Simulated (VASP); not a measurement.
# GW on CdTe: a test of the settings

How far does the GW correction to the gap of CdTe depend on the settings? The starting structure is a measured crystal structure from the Crystallography Open Database. Cell and atoms stay as given.

Main program and level: VASP 6.6.1; GW on LDA orbitals, with plane waves and PAW data sets made for GW.

## Step 1: Starting point

The structure is cubic, space group F-43m (No. 216). Conventional cell: a = 6.480 Å, b = 6.480 Å, c = 6.480 Å, α = 90.00°, β = 90.00°, γ = 90.00°. Te has 4 Cd at 2.81 Å nearest. Cd has 4 Te at 2.81 Å nearest. Farther neighbours and most contacts between anions are not listed.

## Step 2: G0W0 (response cutoff 100 eV, 3×3×3 mesh)

It reads the orbitals and their derivatives (WAVECAR and WAVEDER) of a run with the empty bands, which follows a ground-state run; neither is shown.

INCAR

```
SYSTEM = CdTe
PREC = Accurate
ENCUT = 300
ISMEAR = 0
SIGMA = 0.01
LREAL = .FALSE.
GGA = CA
NBANDS = 156
ALGO = EVGW0
NELMGW = 1
ENCUTGW = 100
NOMEGA = 40
PRECFOCK = Fast
NBANDSGW = 20
LWAVE = .FALSE.
LCHARG = .FALSE.
```

POSCAR

```
CdTe
1.0
    0.0000000000      3.2400000000      3.2400000000
    3.2400000000      0.0000000000      3.2400000000
    3.2400000000      3.2400000000      0.0000000000
Te Cd
1 1
Direct
    0.7500000000      0.7500000000      0.7500000000
    0.0000000000      0.0000000000      0.0000000000
```

KPOINTS

```
Automatic mesh
0
Gamma
3 3 3
0 0 0
```

Potentials, in the order of the species: Te_GW and Cd_GW (LDA family, release 64).

On the command line:

```sh
$ mpirun -np 4 vasp_std
```

The program printed:

```text
[banner, memory and clock lines left out]
running    4 mpi-ranks, on    1 nodes
 distrk:  each k-point on    4 cores,    1 groups
 distr:  one band on    1 cores,    4 groups

 POSCAR found type information on POSCAR TeCd
 POSCAR found :  2 types and       2 ions
|                                                                             |
|           W    W    AA    RRRRR   N    N  II  N    N   GGGG   !!!           |
|           W    W   A  A   R    R  NN   N  II  NN   N  G    G  !!!           |
|           W    W  A    A  R    R  N N  N  II  N N  N  G       !!!           |
|           W WW W  AAAAAA  RRRRR   N  N N  II  N  N N  G  GGG   !            |
|           WW  WW  A    A  R   R   N   NN  II  N   NN  G    G                |
|           W    W  A    A  R    R  N    N  II  N    N   GGGG   !!!           |
|                                                                             |
|     The default for ENCUTGWSOFT is different in this version of VASP.       |
|     please manually set ENCUTGWSOFT =100 in the INCAR file.                 |
|                                                                             |

 LDA part: xc-table for (Slater(with rela. corr.)+CA(PZ))
 , standard interpolation
 found WAVECAR, reading the header
 POSCAR, INCAR and KPOINTS ok, starting setup
 FFT: planning ... GRIDC
 FFT: planning ... GRID_SOFT
 FFT: planning ... GRID
 reading WAVECAR
 the WAVECAR file was read successfully
 initial charge from wavefunction
 available memory per node:    129.37 GB, setting MAXMEM to    132476

 The Fermi energy was updated, please check that it is located mid-gap
 values below the HOMO (VB) or above the LUMO (CB) will cause erroneous energies
 E-fermi :   3.4424

 calculate exact exchange contribution
 the WAVEDER file was read successfully
|                                                                             |
|           W    W    AA    RRRRR   N    N  II  N    N   GGGG   !!!           |
|           W    W   A  A   R    R  NN   N  II  NN   N  G    G  !!!           |
|           W    W  A    A  R    R  N N  N  II  N N  N  G       !!!           |
|           W WW W  AAAAAA  RRRRR   N  N N  II  N  N N  G  GGG   !            |
|           WW  WW  A    A  R   R   N   NN  II  N   NN  G    G                |
|           W    W  A    A  R    R  N    N  II  N    N   GGGG   !!!           |
|                                                                             |
|     Automatic setting of frequency mesh for GW failed. Frequency mesh       |
|     properly not suitable for determining QP energies. Consider             |
|     increasing number of kpoints.                                           |
|                                                                             |

energies w=
    0.000    0.000    0.323    0.000    0.643    0.000    0.960    0.000
    1.272    0.000    1.577    0.000    1.876    0.000    2.167    0.000
    2.453    0.000    2.732    0.000    3.007    0.000    3.278    0.000
[... 4 lines left out ...]
    9.644    0.000   10.464    0.000   11.449    0.000   12.659    0.000
   14.188    0.000   16.184    0.000   18.907    0.000   22.838    0.000
   28.999    0.000   39.994    0.000   65.009    0.000  176.413    0.000
 responsefunction array rank=     172
 LDA part: xc-table for (Slater(with rela. corr.)+CA(PZ))
 , standard interpolation

 min. memory requirement per mpi rank     94.5 MB, per node    378.0 MB

 allocating  10 responsefunctions rank=   172
 shmem allocating  40 responsefunctions rank=   172
 response function shared by NCSHMEM nodes    1
 Doing           10  frequencies on each core in blocks of           40
NQ=   1    0.0000    0.0000    0.0000,
|.........|.........|.........|.........|.........|.........|.........|.........
 performed         96000 updates of chi_q(r,r)
[... 10 lines left out ...]
|.........|.........|.........|.........|.........|.........|.........|.........
 performed        683000 updates of chi_q(r,r)
 total number of BLAS operations        138.62 Gflops
 resolving degeneracies of screened two electron integrals

 calculate QP shifts <psi_nk| G(iteration)W_0 |psi_nk>: iteration 1
 entering main loop
```

The job ended after 14 s (4 MPI ranks of Intel Xeon Platinum 8259CL at 2.50GHz (Skylake/Cascade Lake), shared host; peak memory 0.63 GiB).

Lines that name or quote the potential files are left out of all logs, and their timing lines are given in words.

OUTCAR, selected parts (step 2):

```text
ion  position               nearest neighbor table
   1  0.750  0.750  0.750-   2 2.81   2 2.81   2 2.81   2 2.81
   2  0.000  0.000  0.000-   1 2.81   1 2.81   1 2.81   1 2.81

  LATTYP: Found a face centered cubic cell.
 ALAT       =     6.4800000000
[... 16 lines left out ...]

  energy-cutoff  :      300.00
  volume of cell :       68.02
      direct lattice vectors                 reciprocal lattice vectors
     0.000000000  3.240000000  3.240000000    -0.154320988  0.154320988  0.154320988
     3.240000000  0.000000000  3.240000000     0.154320988 -0.154320988  0.154320988
     3.240000000  3.240000000  0.000000000     0.154320988  0.154320988 -0.154320988

 k-points in reciprocal lattice and weights: Automatic mesh
   0.00000000  0.00000000  0.00000000       0.037
   0.33333333  0.00000000  0.00000000       0.296
   0.33333333  0.33333333  0.00000000       0.222
  -0.33333333  0.33333333  0.00000000       0.444

 E-fermi :   3.4424

 QP shifts <psi_nk| G(iteration)W_0 |psi_nk>: iteration 1
 for sc-GW calculations column KS-energies equals QP-energies in previous step
 and V_xc(KS)=  KS-energies - (<T + V_ion + V_H > + <T+V_H+V_ion>^1  + <V_x>^1)
 k-point   1 :       0.0000    0.0000    0.0000
  band No.  KS-energies  QP-energies   sigma(KS)   V_xc(KS)     V^pw_x(r,r')   Z            occupation Imag(sigma)
    ...
      6      -4.9194      -6.6375     -18.0023     -15.5237     -23.1345       0.6932       2.0000       0.3397
      7       3.1971       2.8494     -11.9937     -11.5290     -13.5286       0.7483       2.0000       0.1447
      8       3.1971       2.8494     -11.9937     -11.5290     -13.5286       0.7483       2.0000       0.1447
      9       3.1971       2.8494     -11.9937     -11.5290     -13.5286       0.7483       2.0000       0.1447
     10       3.6877       4.1860      -9.4855     -10.1382      -5.5079       0.7635       0.0000      -0.0387
     11       7.6426       7.9399      -8.8731      -9.2662      -4.5742       0.7562       0.0000      -0.0984
     12       7.6426       7.9399      -8.8731      -9.2662      -4.5742       0.7562       0.0000      -0.0984
     13       7.6426       7.9399      -8.8731      -9.2662      -4.5742       0.7562       0.0000      -0.0984
    ...

 k-point   2 :       0.3333    0.0000    0.0000
  band No.  KS-energies  QP-energies   sigma(KS)   V_xc(KS)     V^pw_x(r,r')   Z            occupation Imag(sigma)
    ...
      6      -4.8143      -6.3725     -17.3099     -15.0680     -22.4080       0.6950       2.0000       0.3991
      7      -0.4960      -0.9158     -10.9659     -10.3858     -13.1848       0.7237       2.0000       0.2359
      8       2.5693       2.2010     -11.6449     -11.1502     -13.2709       0.7445       2.0000       0.1505
      9       2.5693       2.2010     -11.6449     -11.1502     -13.2709       0.7445       2.0000       0.1505
     10       4.9024       5.2790      -9.2898      -9.7831      -5.2469       0.7634       0.0000      -0.0598
     11       8.2791       8.5589      -8.7723      -9.1435      -4.3753       0.7538       0.0000      -0.1153
     12       8.2791       8.5589      -8.7723      -9.1435      -4.3753       0.7538       0.0000      -0.1153
     13       9.2353       9.5387      -8.6771      -9.0813      -4.1046       0.7506       0.0000      -0.1636
    ...

 k-point   3 :       0.3333    0.3333    0.0000
  band No.  KS-energies  QP-energies   sigma(KS)   V_xc(KS)     V^pw_x(r,r')   Z            occupation Imag(sigma)
    ...
      6      -4.7238      -6.2591     -17.1973     -15.0055     -22.2594       0.7005       2.0000       0.4004
      7      -0.3949      -0.8057     -11.4417     -10.8762     -13.5904       0.7264       2.0000       0.2300
      8       1.6577       1.2606     -11.1222     -10.5811     -12.9237       0.7339       2.0000       0.1617
      9       1.6577       1.2606     -11.1222     -10.5811     -12.9237       0.7339       2.0000       0.1617
     10       5.7321       5.9358      -8.5697      -8.8357      -4.5696       0.7659       0.0000      -0.0805
     11       6.1512       6.4104      -8.6716      -9.0118      -4.6407       0.7620       0.0000      -0.0875
     12      10.3544      10.6357      -8.3657      -8.7413      -3.6830       0.7489       0.0000      -0.1949
     13      10.5608      10.9377      -9.3221      -9.8353      -4.3618       0.7345       0.0000      -0.2022
    ...

 k-point   4 :      -0.3333    0.3333    0.0000
  band No.  KS-energies  QP-energies   sigma(KS)   V_xc(KS)     V^pw_x(r,r')   Z            occupation Imag(sigma)
    ...
      6      -4.4037      -5.8806     -17.2505     -15.1558     -22.2692       0.7050       2.0000       0.4091
      7      -1.0646      -1.4937     -11.0381     -10.4412     -13.4005       0.7189       2.0000       0.2647
      8       0.5079       0.0717     -10.4405      -9.8418     -12.4173       0.7285       2.0000       0.1883
      9       1.8384       1.4477     -11.2422     -10.7106     -13.0045       0.7349       2.0000       0.1583
     10       6.0535       6.3200      -8.8237      -9.1732      -4.7364       0.7624       0.0000      -0.0834
     11       8.1518       8.4776      -9.2259      -9.6620      -4.7657       0.7472       0.0000      -0.1307
     12       9.9031      10.2402      -8.9763      -9.4287      -4.1723       0.7451       0.0000      -0.1757
     13      10.0145      10.3064      -8.6157      -9.0050      -4.0298       0.7498       0.0000      -0.1694
    ...
```

G0W0 (response cutoff 100 eV, 3×3×3 mesh): the quasiparticle gap on this mesh is 1.337 eV, +0.846 eV from the LDA gap on the same points, with 156 bands.

## Step 3: G0W0 (response cutoff 160 eV, 3×3×3 mesh)

It reads the orbitals and their derivatives (WAVECAR and WAVEDER) of a run with the empty bands, which follows a ground-state run; neither is shown.

Changes to INCAR since step 2:

```diff
@@ -7,6 +7,6 @@
 GGA = CA
-NBANDS = 156
+NBANDS = 316
 ALGO = EVGW0
 NELMGW = 1
-ENCUTGW = 100
+ENCUTGW = 160
 NOMEGA = 40
```

POSCAR is that of step 2.

KPOINTS is that of step 2.

On the command line:

```sh
$ mpirun -np 4 vasp_std
```

The program printed:

```text
[banner, memory and clock lines left out]
running    4 mpi-ranks, on    1 nodes
[...]
|                                                                             |
|           W    W    AA    RRRRR   N    N  II  N    N   GGGG   !!!           |
|           W    W   A  A   R    R  NN   N  II  NN   N  G    G  !!!           |
|           W    W  A    A  R    R  N N  N  II  N N  N  G       !!!           |
|           W WW W  AAAAAA  RRRRR   N  N N  II  N  N N  G  GGG   !            |
|           WW  WW  A    A  R   R   N   NN  II  N   NN  G    G                |
|           W    W  A    A  R    R  N    N  II  N    N   GGGG   !!!           |
|                                                                             |
|     The default for ENCUTGWSOFT is different in this version of VASP.       |
|     please manually set ENCUTGWSOFT =160 in the INCAR file.                 |
|                                                                             |

 LDA part: xc-table for (Slater(with rela. corr.)+CA(PZ))
[...]
min. memory requirement per mpi rank    178.3 MB, per node    713.4 MB

 allocating  10 responsefunctions rank=   332
 shmem allocating  40 responsefunctions rank=   332
 response function shared by NCSHMEM nodes    1
 Doing           10  frequencies on each core in blocks of           40
NQ=   1    0.0000    0.0000    0.0000,
|.........|.........|.........|.........|.........|.........|.........|.........
 performed        199000 updates of chi_q(r,r)
[... 10 lines left out ...]
|.........|.........|.........|.........|.........|.........|.........|.........
 performed       1404000 updates of chi_q(r,r)
 total number of BLAS operations       1105.78 Gflops
 resolving degeneracies of screened two electron integrals

 calculate QP shifts <psi_nk| G(iteration)W_0 |psi_nk>: iteration 1
 entering main loop
[key lines of the parts left out:]
E-fermi :   3.4424
```

Run time: 31 s. Hardware: 4 MPI ranks; peak memory 0.98 GiB; 2 min of CPU time.

From OUTCAR (step 3):

```text
 QP shifts <psi_nk| G(iteration)W_0 |psi_nk>: iteration 1
 for sc-GW calculations column KS-energies equals QP-energies in previous step
 and V_xc(KS)=  KS-energies - (<T + V_ion + V_H > + <T+V_H+V_ion>^1  + <V_x>^1)
 k-point   1 :       0.0000    0.0000    0.0000
  band No.  KS-energies  QP-energies   sigma(KS)   V_xc(KS)     V^pw_x(r,r')   Z            occupation Imag(sigma)
    ...
      6      -4.9194      -6.7983     -18.2380     -15.5237     -23.1345       0.6922       2.0000      -0.2212
      7       3.1971       2.6719     -12.2327     -11.5290     -13.5286       0.7463       2.0000      -0.1881
      8       3.1971       2.6719     -12.2327     -11.5290     -13.5286       0.7463       2.0000      -0.1881
      9       3.1971       2.6719     -12.2327     -11.5290     -13.5286       0.7463       2.0000      -0.1881
     10       3.6877       3.9871      -9.7433     -10.1382      -5.5079       0.7580       0.0000      -0.5263
     11       7.6426       7.8283      -9.0204      -9.2662      -4.5742       0.7551       0.0000      -0.3247
     12       7.6426       7.8283      -9.0204      -9.2662      -4.5742       0.7551       0.0000      -0.3247
     13       7.6426       7.8283      -9.0204      -9.2662      -4.5742       0.7551       0.0000      -0.3247
    ...

[... 1 part as in an earlier step ...]

[... 2 further parts left out ...]
[key lines of the parts left out:]
E-fermi :   3.4424
```

G0W0 (response cutoff 160 eV, 3×3×3 mesh): the quasiparticle gap on this mesh is 1.315 eV, +0.825 eV from the LDA gap on the same points, with 316 bands.

## Step 4: G0W0 (response cutoff 240 eV, 3×3×3 mesh)

It reads the orbitals and their derivatives (WAVECAR and WAVEDER) of a run with the empty bands, which follows a ground-state run; neither is shown.

Changes to INCAR since step 3:

```diff
@@ -7,6 +7,6 @@
 GGA = CA
-NBANDS = 316
+NBANDS = 576
 ALGO = EVGW0
 NELMGW = 1
-ENCUTGW = 160
+ENCUTGW = 240
 NOMEGA = 40
```

POSCAR is that of step 3.

KPOINTS is that of step 3.

On the command line:

```sh
$ mpirun -np 4 vasp_std
```

The program printed:

```text
[banner, memory and clock lines left out]
running    4 mpi-ranks, on    1 nodes
[...]
|                                                                             |
|           W    W    AA    RRRRR   N    N  II  N    N   GGGG   !!!           |
|           W    W   A  A   R    R  NN   N  II  NN   N  G    G  !!!           |
|           W    W  A    A  R    R  N N  N  II  N N  N  G       !!!           |
|           W WW W  AAAAAA  RRRRR   N  N N  II  N  N N  G  GGG   !            |
|           WW  WW  A    A  R   R   N   NN  II  N   NN  G    G                |
|           W    W  A    A  R    R  N    N  II  N    N   GGGG   !!!           |
|                                                                             |
|     The default for ENCUTGWSOFT is different in this version of VASP.       |
|     please manually set ENCUTGWSOFT =240 in the INCAR file.                 |
|                                                                             |

 LDA part: xc-table for (Slater(with rela. corr.)+CA(PZ))
[...]
min. memory requirement per mpi rank    386.8 MB, per node   1547.3 MB

 allocating  10 responsefunctions rank=   580
 shmem allocating  40 responsefunctions rank=   580
 response function shared by NCSHMEM nodes    1
 Doing           10  frequencies on each core in blocks of           40
NQ=   1    0.0000    0.0000    0.0000,
|.........|.........|.........|.........|.........|.........|.........|.........
 performed        367000 updates of chi_q(r,r)
[... 10 lines left out ...]
|.........|.........|.........|.........|.........|.........|.........|.........
 performed       2575000 updates of chi_q(r,r)
 total number of BLAS operations       6686.56 Gflops
 resolving degeneracies of screened two electron integrals

 calculate QP shifts <psi_nk| G(iteration)W_0 |psi_nk>: iteration 1
 entering main loop
[key lines of the parts left out:]
E-fermi :   3.4424
```

The job ended after 86 s (4 MPI ranks; peak memory 1.8 GiB; 5.7 min of CPU time).

Parts of OUTCAR (step 4):

```text
 QP shifts <psi_nk| G(iteration)W_0 |psi_nk>: iteration 1
 for sc-GW calculations column KS-energies equals QP-energies in previous step
 and V_xc(KS)=  KS-energies - (<T + V_ion + V_H > + <T+V_H+V_ion>^1  + <V_x>^1)
 k-point   1 :       0.0000    0.0000    0.0000
  band No.  KS-energies  QP-energies   sigma(KS)   V_xc(KS)     V^pw_x(r,r')   Z            occupation Imag(sigma)
    ...
      6      -4.9194      -6.9414     -18.4533     -15.5237     -23.1345       0.6902       2.0000       0.0581
      7       3.1971       2.5623     -12.3768     -11.5290     -13.5286       0.7488       2.0000      -0.1565
      8       3.1971       2.5623     -12.3768     -11.5290     -13.5286       0.7488       2.0000      -0.1565
      9       3.1971       2.5623     -12.3768     -11.5290     -13.5286       0.7488       2.0000      -0.1565
     10       3.6877       3.8864      -9.8779     -10.1382      -5.5079       0.7632       0.0000      -0.3221
     11       7.6426       7.7839      -9.0789      -9.2662      -4.5742       0.7541       0.0000      -0.2825
     12       7.6426       7.7839      -9.0789      -9.2662      -4.5742       0.7541       0.0000      -0.2825
     13       7.6426       7.7839      -9.0789      -9.2662      -4.5742       0.7541       0.0000      -0.2825
    ...

[... 1 part as in an earlier step ...]

[... 2 further parts left out ...]
[key lines of the parts left out:]
E-fermi :   3.4424
```

G0W0 (response cutoff 240 eV, 3×3×3 mesh): the quasiparticle gap on this mesh is 1.324 eV, +0.833 eV from the LDA gap on the same points, with 576 bands.

## Going back to the frequency grid

The log of the run of step 4 holds a warning that should have been acted on:

```text
|     Automatic setting of frequency mesh for GW failed. Frequency mesh       |
|     properly not suitable for determining QP energies. Consider             |
|     increasing number of kpoints.                                           |
```

The input set NOMEGA = 40 and nothing else about the grid, which reaches 268 eV with a spacing of 0.84 eV near 10 eV. Its first step, 0.32 eV, is too large beside a starting gap of 0.49 eV. The warning suggests more k points, but the grid itself can be refined on the same mesh. Unless CSHIFT is set, fewer frequencies also mean a wider broadening of the response, and a wide broadening shifts the quasiparticle levels.

The rerun takes more frequencies, sets the end of the grid's dense part (OMEGAMAX), and fixes CSHIFT so that grid and broadening can be tested one at a time. After a fresh ground state and empty bands, the GW step runs with these changes:

```diff
-NOMEGA = 40
+NOMEGA = 384
+MAXMEM = 1400
+OMEGAMAX = 30
+CSHIFT = 0.2
```

MAXMEM only caps each rank's memory. Started by `mpirun -np 16 vasp_std`, it gives these band edges in OUTCAR:

```text
 k-point   1 :       0.0000    0.0000    0.0000
  band No.  KS-energies  QP-energies   sigma(KS)   V_xc(KS)     V^pw_x(r,r')   Z            occupation Imag(sigma)
    ...
      9       3.1971       2.6852     -12.2236     -11.5290     -13.5286       0.7370       2.0000       0.0315
     10       3.6877       3.9366      -9.8069     -10.1382      -5.5079       0.7512       0.0000      -0.1317
```

The series that tests it:

| run | NOMEGA | OMEGAMAX (eV) | CSHIFT (eV) | spacing near 10 eV (eV) | grid warning | gap (eV) | wall time |
| --- | --- | --- | --- | --- | --- | --- | --- |
| first run | 40 | default | default | 0.84 | yes | 1.324 | 86 s |
| the same again | 40 | default | default | 0.84 | yes | 1.324 | 63 s |
| test | 192 | 30 | 0.4 | 0.18 | no | 1.278 | 1.9 min |
| test | 192 | 30 | 0.2 | 0.18 | no | 1.241 | 1.9 min |
| rerun | 384 | 30 | 0.2 | 0.15 | no | 1.251 | 3.1 min |

Doubling the grid from 192 to 384 points moves the gap by 11 meV, and the warning is gone. By the logs the larger grid is hardly any finer near 10 eV, so it doesn't test the spacing there. Halving the broadening from 0.4 to 0.2 eV moves it by 37 meV. Apart from that spacing, that leaves about 0.04 eV of doubt from the frequency integration. Differences are taken before rounding. The first run was on 4 MPI ranks of Intel Xeon Platinum 8259CL at 2.50GHz (Skylake/Cascade Lake), shared host. The new runs used another build of VASP 6.6.1, on 16 MPI ranks of AMD EPYC (Zen 4) in a virtual machine, shared host.

Each of these GW runs was repeated in this way:

| run | first gap (eV) | rerun (eV) | change (eV) | NOMEGA | last doubling (eV) | wall time, on various hosts |
| --- | --- | --- | --- | --- | --- | --- |
| G0W0 on LDA, 156 bands, ENCUTGW 100 eV (step 2) | 1.337 | 1.282 | -0.054 | 40 → 384 | -0.006 | 14 s (4 ranks) → 30 s (4 ranks) |
| G0W0 on LDA, 316 bands, ENCUTGW 160 eV (step 3) | 1.315 | 1.252 | -0.063 | 40 → 384 | -0.002 | 31 s (4 ranks) → 95 s (4 ranks) |
| G0W0 on LDA, 576 bands, ENCUTGW 240 eV (step 4) | 1.324 | 1.251 | -0.073 | 40 → 384 | +0.011 | 86 s (4 ranks) → 3.1 min (16 ranks) |

The coarse grids put every gap too high, by 0.05 to 0.07 eV. The reruns' values replace them. Differences between these gaps change by up to 0.018 eV. Anything else that rests on VASP's first quasiparticle levels still carries the first grid's error. The reruns keep the bands, response cutoff and k mesh of the first, so they say nothing about convergence in those.

(Continued in part 2 of 2.)

[Lines on the potential files, build, host, timing and source positions are cut from VASP's logs without a mark.]

[Logs are printed without paths, hosts, clocks, repeated set-up lines and the standing remarks that a program may print on its own settings, such as how far it seeks lower states.]

[Hosts, paths, dates, database ids (printed as entryN), source tags and the programs' standing remarks are cut or masked in the printed files.]
